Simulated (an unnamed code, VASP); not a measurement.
**Cross-check of AlAs between VASP and the unnamed code**

Wanted: the spread between two codes on one cell, functional and k mesh. The cell is taken from a series of runs on this material, whose earlier steps may have relaxed, scaled, displaced or heated it; both programs get it as it stands.

Main program and level: unnamed code; plane waves, with VASP 6.6.1 beside it; PBE.

**1. The starting structure**

It takes space group F-43m (No. 216, cubic). The conventional cell has a = 5.661 Å, b = 5.661 Å, c = 5.661 Å, α = 90.00°, β = 90.00°, γ = 90.00°. Nearest to Al lie 4 As at 2.45 Å. Nearest to As lie 4 Al at 2.45 Å. Farther neighbours are not listed.

**2. VASP: zone-centre phonons, PBE**

Second derivatives magnify differences that forces hide, and they need a tight electronic threshold.

Lines of VASP's logs that name or quote its potential files are left out.

File INCAR:

```
SYSTEM = AlAs
PREC = Accurate
ENCUT = 500
EDIFF = 1E-08
NELM = 120
ISMEAR = 0
SIGMA = 0.01
LREAL = .FALSE.
ALGO = Normal
GGA = PE
NBANDS = 10
LORBIT = 11
LWAVE = .FALSE.
LCHARG = .FALSE.
ISIF = 2
IBRION = 8
LEPSILON = .TRUE.
LASPH = .TRUE.
GGA_COMPAT = .FALSE.
EFERMI = MIDGAP
KPAR = 2
```

File POSCAR:

```
AlAs
1.0
    0.0000000000      2.8304000000      2.8304000000
    2.8304000000      0.0000000000      2.8304000000
    2.8304000000      2.8304000000      0.0000000000
Al As
1 1
Direct
    0.0000000000      0.0000000000      0.0000000000
    0.2500000000      0.2500000000      0.2500000000
```

File KPOINTS:

```
Automatic mesh
0
Gamma
8 8 8
0 0 0
```

PAW data sets: Al and As (PBE family, release 64).

Command:

```console
> mpirun -np 2 vasp_std
```

Numbers of over 12 decimals in the logs are rounded to 6 here.

What it wrote:

```text
[banner, memory and clock lines left out]
running    2 mpi-ranks, on    1 nodes
 distrk:  each k-point on    1 cores,    2 groups
 distr:  one band on    1 cores,    1 groups

 POSCAR found type information on POSCAR AlAs
 POSCAR found :  2 types and       2 ions
 LDA part: xc-table for (Slater+PW92), standard interpolation
 POSCAR, INCAR and KPOINTS ok, starting setup
 FFT: planning ... GRIDC
 FFT: planning ... GRID_SOFT
 FFT: planning ... GRID
 WAVECAR not read
 entering main loop
       N       E                     dE             d eps       ncg     rms          rms(c)
DAV:   1     0.130610642373E+02    0.13061E+02   -0.28718E+03   588   0.580E+02
DAV:   2    -0.870037892337E+01   -0.21761E+02   -0.20845E+02   726   0.872E+01
DAV:   3    -0.958912901625E+01   -0.88875E+00   -0.88748E+00   722   0.185E+01
DAV:   4    -0.959615035885E+01   -0.70213E-02   -0.70207E-02   708   0.192E+00
DAV:   5    -0.959626292386E+01   -0.11257E-03   -0.11256E-03   692   0.232E-01    0.322E+00
DAV:   6    -0.940612020235E+01    0.19014E+00   -0.34721E-01   628   0.230E+00    0.187E+00
DAV:   7    -0.937254875970E+01    0.33571E-01   -0.17258E-01   680   0.176E+00    0.679E-01
DAV:   8    -0.937311103372E+01   -0.56227E-03   -0.11339E-02   622   0.539E-01    0.106E-01
DAV:   9    -0.937324342690E+01   -0.13239E-03   -0.38506E-04   696   0.124E-01    0.624E-02
DAV:  10    -0.937337370835E+01   -0.13028E-03   -0.19322E-04   652   0.802E-02    0.849E-03
DAV:  11    -0.937337511083E+01   -0.14025E-05   -0.22283E-05   692   0.201E-02    0.706E-03
DAV:  12    -0.937337502380E+01    0.87035E-07   -0.14065E-06   654   0.698E-03    0.282E-03
DAV:  13    -0.937337507868E+01   -0.54878E-07   -0.72149E-07   634   0.376E-03    0.156E-03
DAV:  14    -0.937337507500E+01    0.36766E-08   -0.36790E-08   676   0.103E-03
   1 F= -.93733751E+01 E0= -.93733751E+01  d E =0.000000E+00
 Linear response reoptimize wavefunctions to high precision
DAV:   1    -0.937337508397E+01   -0.89705E-08   -0.42394E-09   692   0.317E-04
DAV:   2    -0.937337508398E+01   -0.10971E-10   -0.36397E-11   342   0.455E-05
 Linear response G [H, r] |phi>, progress :
  Direction:   1
       N       E                     dE             d eps       ncg     rms
RMM:   1    -0.464113149313E+02   -0.46411E+02    0.19879E+01  1465   0.448E+01
RMM:   2    -0.365218985366E+02    0.98894E+01   -0.36284E+00   953   0.116E+01
RMM:   3    -0.365313694777E+02   -0.94709E-02   -0.50222E-02   968   0.161E+00
RMM:   4    -0.365331113489E+02   -0.17419E-02   -0.17664E-04  1023   0.274E-01
RMM:   5    -0.365332590374E+02   -0.14769E-03   -0.11172E-05  1007   0.555E-02
RMM:   6    -0.365332642925E+02   -0.52550E-05    0.86122E-06  1050   0.127E-02
RMM:   7    -0.365332642679E+02    0.24621E-07    0.16756E-05  1039   0.316E-03
RMM:   8    -0.365332640524E+02    0.21549E-06    0.28787E-05  1093   0.952E-04
RMM:   9    -0.365332643932E+02   -0.34085E-06    0.15268E-05   994   0.417E-04
RMM:  10    -0.365332645193E+02   -0.12605E-06    0.41593E-05   785   0.280E-04
RMM:  11    -0.365332644922E+02    0.27090E-07    0.14899E-05   629   0.252E-04
RMM:  12    -0.365332654749E+02   -0.98271E-06    0.12833E-05   543   0.250E-04
RMM:  13    -0.365332661001E+02   -0.62521E-06   -0.12383E-05   430   0.250E-04
RMM:  14    -0.365332661212E+02   -0.21122E-07   -0.15926E-05   405   0.250E-04
 Linear response G [H, r] |phi>, progress :
  Direction:   2
       N       E                     dE             d eps       ncg     rms
RMM:   1    -0.471936860134E+02   -0.47194E+02   -0.19731E+01  1452   0.435E+01
RMM:   2    -0.378560236233E+02    0.93377E+01   -0.29707E+00   953   0.108E+01
RMM:   3    -0.378731930761E+02   -0.17169E-01   -0.38532E-02   976   0.148E+00
RMM:   4    -0.378748500526E+02   -0.16570E-02   -0.14384E-05  1028   0.255E-01
RMM:   5    -0.378749928230E+02   -0.14277E-03   -0.15500E-05  1014   0.519E-02
RMM:   6    -0.378749978871E+02   -0.50641E-05   -0.44601E-06  1047   0.118E-02
RMM:   7    -0.378749979150E+02   -0.27914E-07   -0.76519E-06  1036   0.298E-03
RMM:   8    -0.378749975221E+02    0.39290E-06   -0.40288E-05  1093   0.956E-04
RMM:   9    -0.378749980922E+02   -0.57003E-06   -0.47788E-06   982   0.475E-04
RMM:  10    -0.378749979468E+02    0.14534E-06    0.43097E-05   761   0.357E-04
RMM:  11    -0.378749978876E+02    0.59250E-07   -0.31499E-06   620   0.330E-04
RMM:  12    -0.378749978918E+02   -0.42728E-08   -0.48387E-06   537   0.328E-04
RMM:  13    -0.378749978914E+02    0.47683E-09   -0.81906E-06   427   0.327E-04
 Linear response G [H, r] |phi>, progress :
  Direction:   3
       N       E                     dE             d eps       ncg     rms
RMM:   1    -0.250311771256E+02   -0.25031E+02    0.19406E+02  1374   0.420E+01
RMM:   2    -0.230769858749E+02    0.19542E+01   -0.27670E+00   946   0.971E+00
RMM:   3    -0.230821001337E+02   -0.51143E-02   -0.61896E-02   950   0.139E+00
RMM:   4    -0.230823532573E+02   -0.25312E-03   -0.13347E-03  1012   0.240E-01
[...]
RMM:  13    -0.230823741656E+02   -0.31426E-07    0.20023E-05   432   0.241E-04
RMM:  14    -0.230823741435E+02    0.22098E-07    0.19893E-05   400   0.241E-04
 Linear response to external field (no local field effect), progress :
  Direction:   1
       N       E                     dE             d eps       ncg     rms          rms(c)
[...]
RMM:   8    -0.121429457274E+01   -0.23518E-04   -0.87198E-07  3331   0.363E-03    0.543E-04
RMM:   9    -0.121429248294E+01    0.20898E-05   -0.42595E-08  3232   0.168E-03    0.132E-04
RMM:  10    -0.121429541452E+01   -0.29316E-05    0.41344E-08  3309   0.386E-04    0.608E-05
RMM:  11    -0.121429345772E+01    0.19568E-05    0.13465E-07  2972   0.117E-04    0.122E-05
RMM:  12    -0.121429377269E+01   -0.31498E-06    0.11139E-06  1777   0.516E-05    0.627E-06
 change of polarisation eV/A/(eV/A) component  1 :     2.200     0.719     0.363
 dielectric tensor                  component  1 :     9.777     2.869     1.450
 Linear response to external field, progress :
  Direction:   2
       N       E                     dE             d eps       ncg     rms          rms(c)
RMM:   1    -0.114074322272E+01   -0.11407E+01   -0.48897E+00  4293   0.319E+00
RMM:   2    -0.116918406392E+01   -0.28441E-01   -0.13201E-02  3086   0.578E-01    0.146E+00
RMM:   3    -0.113222902073E+01    0.36955E-01   -0.32983E-02  3084   0.839E-01    0.832E-01
RMM:   4    -0.118856915168E+01   -0.56340E-01   -0.36351E-02  3081   0.942E-01    0.168E-01
RMM:   5    -0.121241396402E+01   -0.23845E-01   -0.13680E-03  3126   0.234E-01    0.257E-02
RMM:   6    -0.121307414118E+01   -0.66018E-03   -0.45036E-05  3247   0.352E-02    0.156E-02
RMM:   7    -0.121427095456E+01   -0.11968E-02   -0.23943E-05  3087   0.285E-02    0.187E-03
RMM:   8    -0.121429449926E+01   -0.23545E-04   -0.10154E-06  3333   0.363E-03    0.543E-04
RMM:   9    -0.121429234731E+01    0.21519E-05   -0.15853E-07  3240   0.167E-03    0.132E-04
RMM:  10    -0.121429527168E+01   -0.29244E-05    0.16910E-08  3324   0.385E-04    0.609E-05
RMM:  11    -0.121429334326E+01    0.19284E-05    0.52810E-07  2962   0.114E-04    0.128E-05
RMM:  12    -0.121429365521E+01   -0.31194E-06    0.97249E-07  1767   0.505E-05    0.623E-06
 change of polarisation eV/A/(eV/A) component  2 :     0.692     2.200     0.346
 dielectric tensor                  component  2 :     2.762     9.777     1.380
 Linear response to external field, progress :
  Direction:   3
       N       E                     dE             d eps       ncg     rms          rms(c)
RMM:   1    -0.114163725513E+01   -0.11416E+01   -0.48986E+00  4288   0.319E+00
RMM:   2    -0.116918116203E+01   -0.27544E-01   -0.13221E-02  3082   0.578E-01    0.146E+00
RMM:   3    -0.113222864053E+01    0.36953E-01   -0.32977E-02  3083   0.839E-01    0.832E-01
RMM:   4    -0.118856826060E+01   -0.56340E-01   -0.36343E-02  3080   0.942E-01    0.168E-01
RMM:   5    -0.121241462086E+01   -0.23846E-01   -0.13673E-03  3124   0.234E-01    0.257E-02
RMM:   6    -0.121307382936E+01   -0.65921E-03   -0.44802E-05  3245   0.351E-02    0.156E-02
RMM:   7    -0.121427098040E+01   -0.11972E-02   -0.23741E-05  3093   0.285E-02    0.187E-03
RMM:   8    -0.121429440665E+01   -0.23426E-04   -0.87669E-07  3344   0.363E-03    0.543E-04
RMM:   9    -0.121429226657E+01    0.21401E-05   -0.16183E-08  3239   0.168E-03    0.132E-04
RMM:  10    -0.121429519317E+01   -0.29266E-05    0.81178E-08  3302   0.386E-04    0.609E-05
RMM:  11    -0.121429327417E+01    0.19190E-05   -0.28141E-07  2965   0.116E-04    0.128E-05
RMM:  12    -0.121429358295E+01   -0.30878E-06   -0.14448E-06  1775   0.519E-05    0.628E-06
 change of polarisation eV/A/(eV/A) component  3 :     0.551     0.531     2.200
 dielectric tensor                  component  3 :     2.200     2.119     9.777
 Linear response DOF=           2
 Linear response progress:
  Degree of freedom:   1/  2
       N       E                     dE             d eps       ncg     rms          rms(c)
RMM:   1    -0.706653768166E-02   -0.70665E-02    0.13350E-03  4522   0.544E-01
RMM:   2    -0.596318655354E-02    0.11034E-02   -0.37664E-04  2953   0.138E-01    0.469E-02
RMM:   3    -0.591375143683E-02    0.49435E-04   -0.12065E-05  3121   0.312E-02    0.295E-02
RMM:   4    -0.586443113490E-02    0.49320E-04    0.21987E-05  2967   0.308E-02    0.237E-03
RMM:   5    -0.585684707831E-02    0.75841E-05    0.40354E-06  3183   0.415E-03    0.965E-04
RMM:   6    -0.585159197194E-02    0.52551E-05    0.12104E-06  3159   0.169E-03    0.350E-04
RMM:   7    -0.585110203157E-02    0.48994E-06    0.42066E-07  3182   0.515E-04    0.101E-04
RMM:   8    -0.585098603446E-02    0.11600E-06    0.15320E-07  3238   0.147E-04    0.324E-05
RMM:   9    -0.585097979709E-02    0.62374E-08    0.10637E-07  3246   0.515E-05    0.611E-06
RMM:  10    -0.585095128160E-02    0.28515E-07    0.18052E-07  3347   0.174E-05    0.241E-06
RMM:  11    -0.585096282019E-02   -0.11539E-07    0.13342E-07  3409   0.887E-06    0.740E-07
RMM:  12    -0.585096848655E-02   -0.56664E-08    0.88100E-08  2769   0.598E-06    0.228E-07
 first order change of Fermi-energy  -0.92711E+00
 force on displaced ion       1 direction 1 :  -9.520   0.000   0.000
 Born effective charge ion    1 direction 1 :   2.104   0.000   0.000
 Linear response progress:
  Degree of freedom:   2/  2
       N       E                     dE             d eps       ncg     rms          rms(c)
RMM:   1    -0.446986447064E-01   -0.44699E-01    0.87012E-02  4247   0.116E+00
RMM:   2    -0.448540461186E-01   -0.15540E-03   -0.67362E-04  3018   0.192E-01    0.859E-02
RMM:   3    -0.450851990865E-01   -0.23115E-03   -0.23845E-05  3131   0.414E-02    0.498E-02
RMM:   4    -0.455645886718E-01   -0.47939E-03   -0.25649E-05  3083   0.393E-02    0.642E-03
RMM:   5    -0.455654463303E-01   -0.85766E-06    0.27028E-06  3217   0.798E-03    0.227E-03
RMM:   6    -0.455592196229E-01    0.62267E-05   -0.20046E-07  3311   0.109E-03    0.138E-03
RMM:   7    -0.455552948944E-01    0.39247E-05   -0.19723E-07  3202   0.881E-04    0.106E-04
RMM:   8    -0.455552945293E-01    0.36510E-09   -0.22921E-07  3317   0.181E-04    0.565E-05
RMM:   9    -0.455554773074E-01   -0.18278E-06   -0.26400E-07  3286   0.798E-05    0.959E-06
RMM:  10    -0.455554936273E-01   -0.16320E-07   -0.23698E-07  3497   0.221E-05    0.556E-06
RMM:  11    -0.455555001080E-01   -0.64806E-08   -0.22393E-07  3272   0.159E-05    0.101E-06
RMM:  12    -0.455554990379E-01    0.10700E-08   -0.18321E-07  2750   0.135E-05    0.526E-07
RMM:  13    -0.455555004496E-01   -0.14116E-08   -0.18962E-07  1843   0.133E-05    0.561E-08
 first order change of Fermi-energy   0.92743E+00
 force on displaced ion       2 direction 1 :  -9.522  -0.000  -0.000
 Born effective charge ion    2 direction 1 :  -2.188   0.000   0.000
 Born effective charges drift removed
 Linear response finished
```

From OUTCAR (step 2):

```text
ion  position               nearest neighbor table
   1  0.000  0.000  0.000-   2 2.45   2 2.45   2 2.45   2 2.45
   2  0.250  0.250  0.250-   1 2.45   1 2.45   1 2.45   1 2.45

  LATTYP: Found a face centered cubic cell.
 ALAT       =     5.6608000000

 Subroutine GETGRP returns: Found 24 space group operations
 (whereof 24 operations were pure point group operations)

The static configuration has the point symmetry T_d .

 Found     29 irreducible k-points:

   k-points           NKPTS =     29   k-points in BZ     NKDIM =     29   number of bands    NBANDS=     10

   dimension x,y,z NGX =    30 NGY =   30 NGZ =   30
   dimension x,y,z NGXF=    60 NGYF=   60 NGZF=   60

   ENCUT  =  500.0 eV  36.75 Ry    6.06 a.u.   7.30  7.30  7.30*2*pi/ulx,y,z

   NELECT =       8.0000    total number of electrons

 k-points in reciprocal lattice and weights: Automatic mesh
   0.00000000  0.00000000  0.00000000       0.002
   0.12500000  0.00000000  0.00000000       0.016
   0.25000000  0.00000000  0.00000000       0.016
   0.37500000  0.00000000  0.00000000       0.016
   0.50000000  0.00000000  0.00000000       0.008
   0.12500000  0.12500000  0.00000000       0.012
   0.25000000  0.12500000  0.00000000       0.047
   0.37500000  0.12500000  0.00000000       0.047
   0.50000000  0.12500000  0.00000000       0.047
[...]
-0.37500000  0.50000000  0.12500000       0.023
  -0.25000000  0.50000000  0.25000000       0.012

 average (electrostatic) potential at core
       1 -76.1797       2 -49.5690

  Total        0.7835225      0.7835225      0.7835225     -0.0000000      0.0000000     -0.0000000
  in kB       27.6814367     27.6814367     27.6814367     -0.0000000      0.0000000     -0.0000000
  external PRESSURE =      27.6814367 kB  Pullay stress =       0.0000000 kB

  energy-cutoff  :      500.00
  volume of cell :       45.35
      direct lattice vectors                 reciprocal lattice vectors
     0.000000000  2.830400000  2.830400000    -0.176653477  0.176653477  0.176653477
     2.830400000  0.000000000  2.830400000     0.176653477 -0.176653477  0.176653477
     2.830400000  2.830400000  0.000000000     0.176653477  0.176653477 -0.176653477

 POSITION                                       TOTAL-FORCE (eV/Angst)
 -----------------------------------------------------------------------------------
      0.00000      0.00000      0.00000         0.000000      0.000000     -0.000000
      1.41520      1.41520      1.41520        -0.000000     -0.000000      0.000000
 -----------------------------------------------------------------------------------
    total drift:                               -0.000000     -0.000000     -0.000000

 MACROSCOPIC STATIC DIELECTRIC TENSOR (including local field effects in DFT)
 ------------------------------------------------------
           9.776970    -0.000000     0.000000
           0.000000     9.776970     0.000000
          -0.000000     0.000000     9.776970
 ------------------------------------------------------

 PIEZOELECTRIC TENSOR (including local field effects)  for field in x, y, z        (C/m^2)
          XX          YY          ZZ          XY          YZ          ZX
  --------------------------------------------------------------------------------
  x    -0.00000    -0.00000    -0.00000     0.00000    -0.66494     0.00000
  y    -0.00000     0.00000    -0.00000     0.00000     0.00000    -0.66494
  z    -0.00000    -0.00000     0.00000    -0.66494     0.00000     0.00000

 BORN EFFECTIVE CHARGES (including local field effects) (in |e|, cummulative output)
 ---------------------------------------------------------------------------------
 ion    1
    1     2.14370     0.00000     0.00000
    2     0.00000     2.14370     0.00000
    3     0.00000     0.00000     2.14370
 ion    2
    1    -2.14370     0.00000     0.00000
    2     0.00000    -2.14370     0.00000
    3     0.00000     0.00000    -2.14370

 Eigenvectors and eigenvalues of the dynamical matrix
 ----------------------------------------------------

   1 f  =   10.830101 THz    68.047531 2PiTHz  361.253283 cm-1    44.789679 meV
             X         Y         Z           dx          dy          dz
      0.000000  0.000000  0.000000    -0.840073   -0.171644    0.000000
      1.415200  1.415200  1.415200     0.504187    0.103016   -0.000000

   2 f  =   10.830101 THz    68.047531 2PiTHz  361.253283 cm-1    44.789679 meV
             X         Y         Z           dx          dy          dz
      0.000000  0.000000  0.000000     0.000000    0.000000    0.857428
      1.415200  1.415200  1.415200     0.000000   -0.000000   -0.514603

   3 f  =   10.830101 THz    68.047531 2PiTHz  361.253283 cm-1    44.789679 meV
             X         Y         Z           dx          dy          dz
      0.000000  0.000000  0.000000    -0.171644    0.840073   -0.000000
      1.415200  1.415200  1.415200     0.103016   -0.504187    0.000000

   4 f/i=    0.000552 THz     0.003469 2PiTHz    0.018415 cm-1     0.002283 meV
             X         Y         Z           dx          dy          dz
      0.000000  0.000000  0.000000    -0.021270    0.512105   -0.045958
      1.415200  1.415200  1.415200    -0.035439    0.853267   -0.076576

   5 f/i=    0.000552 THz     0.003469 2PiTHz    0.018415 cm-1     0.002283 meV
             X         Y         Z           dx          dy          dz
      0.000000  0.000000  0.000000     0.514163    0.021239   -0.001291
      1.415200  1.415200  1.415200     0.856695    0.035389   -0.002151

   6 f/i=    0.000552 THz     0.003469 2PiTHz    0.018415 cm-1     0.002283 meV
             X         Y         Z           dx          dy          dz
      0.000000  0.000000  0.000000     0.000612   -0.045972   -0.512545
      1.415200  1.415200  1.415200     0.001020   -0.076599   -0.854000

 MACROSCOPIC STATIC DIELECTRIC TENSOR IONIC CONTRIBUTION
 ------------------------------------------------------
           1.925994     0.000000     0.000000
           0.000000     1.925994    -0.000000
           0.000000    -0.000000     1.925994
 ------------------------------------------------------

 ELASTIC MODULI CONTR FROM IONIC RELAXATION (kBar)
 Direction    XX          YY          ZZ          XY          YZ          ZX
 --------------------------------------------------------------------------------
 XX          -0.0000     -0.0000     -0.0000     -0.0000      0.0000      0.0000
 YY          -0.0000     -0.0000     -0.0000     -0.0000     -0.0000      0.0000
 ZZ          -0.0000     -0.0000     -0.0000     -0.0000     -0.0000      0.0000
 XY          -0.0000     -0.0000     -0.0000   -252.8176     -0.0000     -0.0000
 YZ           0.0000     -0.0000     -0.0000     -0.0000   -252.8176     -0.0000
 ZX           0.0000      0.0000      0.0000     -0.0000     -0.0000   -252.8176
 --------------------------------------------------------------------------------

 PIEZOELECTRIC TENSOR IONIC CONTR  for field in x, y, z        (C/m^2)
          XX          YY          ZZ          XY          YZ          ZX
  --------------------------------------------------------------------------------
  x    -0.00000     0.00000     0.00000     0.00000     0.65660     0.00000
  y    -0.00000    -0.00000    -0.00000     0.00000     0.00000     0.65660
  z     0.00000     0.00000     0.00000     0.65660     0.00000    -0.00000
```

The dielectric response converges more slowly with the mesh than energies do, so tensor and charges may still move on a finer one.

**Going back: too coarse a k mesh for the dielectric tensor**

The dielectric tensor of VASP's phonon run in step 2 comes from a 8×8×8 mesh. It converges far more slowly with the k mesh than the energy does, because the transitions with the least energy weigh most and often lie in a small part of the zone. VASP doesn't warn of that, so only denser meshes can show it.

The rerun has a denser mesh (without the modes, to save time). Changes to INCAR:

```diff
-IBRION = 8
-KPAR = 2
+KPAR = 8
```

KPOINTS:

```
Automatic mesh
0
Gamma
16 16 16
0 0 0
```

KPAR shares the k points among the ranks. The runs side by side:

| run | k mesh | ε∞ xx | Born charge xx of the first Al (e) | Born charge xx of the first As (e) |
| --- | --- | --- | --- | --- |
| first run | 8×8×8 | 9.777 | 2.144 | -2.144 |
| the same again | 8×8×8 | 9.777 | 2.144 | -2.144 |
| test | 12×12×12 | 9.341 | 2.119 | -2.119 |
| rerun | 16×16×16 | 9.300 | 2.118 | -2.118 |

The last step of the series changes these results by at most 0.041 in ε∞ and 0.002 e, which is about how well the rerun is converged in this setting. The first run was on 2 MPI ranks of Intel Xeon Platinum 8259CL at 2.50GHz (Skylake/Cascade Lake), shared host. The new runs used another build of VASP 6.6.1, on 8 MPI ranks of AMD EPYC (Zen 3) in a virtual machine, shared host.

ε∞ xx goes from 9.777 to 9.300 (-4.9 %). These values supersede the first ones. Other numbers and conclusions above still rest on the first settings, and may be off too.

(Part 1 of 2 ends here.)

[Lines on the potential files, build, host, timing and source positions are cut from VASP's logs without a mark.]

[Logs are printed without paths, hosts, clocks, repeated set-up lines and the standing remarks that a program may print on its own settings, such as how far it seeks lower states.]

[Hosts, paths, dates, database ids (printed as entryN), source tags and the programs' standing remarks are cut or masked in the printed files.]

[VASP runs that did not converge can be left out without a line of their own.]
